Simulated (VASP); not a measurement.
NaLi2:

```
Na Li
1.0
     0.00000    3.56590    3.56590
     3.56590    0.00000    3.56590
     3.56590    3.56590    0.00000
Na Li
2 4
Cartesian
  0.0000 0.0000 0.0000
  1.7830 1.7830 1.7830
  4.4574 4.4574 4.4574
  4.4574 2.6744 2.6744
  2.6744 2.6744 4.4574
  2.6744 4.4574 2.6744
```

- Program: VASP 6.6.1
- Task: relaxation of cell and atoms
- Functional: PBE
- Potentials or basis: VASP PAW PBE potentials, release 64 (Na_sv, Li_sv)
- Cutoff: 750 eV
- k mesh: 4 × 4 × 4
- Occupations: gaussian, width 0.1 eV
- Spin: no spin polarisation

At the start: pressure 15.8 GPa; volume 15.11 Å³/atom.

Task: Where does the relaxation end?

Result: Over 5 steps the energy falls by 246.5 meV/atom and the volume is 20.53 Å³/atom (+35.8 %); space group Fd-3m (No. 227, to 0.1 Å) before and after.

The path:
| step | energy change (eV) | largest force (eV/Å) | pressure (GPa) | volume (Å³) |
| --- | --- | --- | --- | --- |
| 1 | 0.0000 | 0.0000 | 15.83 | 90.69 |
| 2 | -1.3068 | 0.0000 | 4.84 | 111.72 |
| 3 | -1.4155 | 0.0000 | -2.88 | 130.28 |
| 4 | -1.4782 | 0.0000 | 0.32 | 122.45 |
| 5 | -1.4790 | 0.0000 | 0.02 | 123.18 |

Final structure:
```yaml
crystal:
  lattice:
    - [0.00000, 3.94910, 3.94910]
    - [3.94910, 0.00000, 3.94910]
    - [3.94910, 3.94910, 0.00000]
  atoms:
    - { symbol: Na, position: [0.00000, 0.00000, 0.00000] }
    - { symbol: Na, position: [0.25000, 0.25000, 0.25000] }
    - { symbol: Li, position: [0.62500, 0.62500, 0.62500] }
    - { symbol: Li, position: [0.12500, 0.62500, 0.62500] }
    - { symbol: Li, position: [0.62500, 0.62500, 0.12500] }
    - { symbol: Li, position: [0.62500, 0.12500, 0.62500] }
```

Caveat: the k points lie up to 0.34 Å⁻¹ apart in the final cell, too coarse for converged energies and pressures of a metal; the cutoff is under 1.25 times the usual one of these potentials, so pressure, stress and relaxed cells hold a basis-set (Pulay) error; the volume moved by over 15 % at a fixed basis, so the end points are rough.

A second look at the settings:

There is a fault in the input of the VASP run above. ENCUT = 750 eV leaves little margin over the default cutoff (ENMAX) of the Na_sv potential. An incomplete basis shows most in the stress, where it acts as a false pressure (Pulay stress), and so also in a relaxed cell. The usual choice for stresses is about 1.3 times the largest ENMAX.

The run was repeated with this line in the INCAR, all else as before:

```
ENCUT = 840
```

|  | first run | second run |
| --- | --- | --- |
| relaxed volume per atom (Å³) | 20.53 | 22.62 |
| relaxed length of the first cell vector (Å) | 5.585 | 5.768 |

With the change the relaxed volume per atom grows by 2.09 Å³ (10 %). As far as this setting goes, the second run's values are the better ones. But the second run ends far from its input cell, whose plane waves it kept, so it should be relaxed again from there. The other settings and the input cell are as before, and weren't tested.

Both runs used VASP 6.6.1, the later one in a build with local bug fixes that don't change this comparison. The second took 80 s on one core of an Intel Xeon 6975P-C, on a shared host.

The run was started with:

```sh
cat potpaw_PBE.64/Na_sv/POTCAR potpaw_PBE.64/Li_sv/POTCAR > POTCAR
mpirun -np 1 vasp_std > vasp.out
```
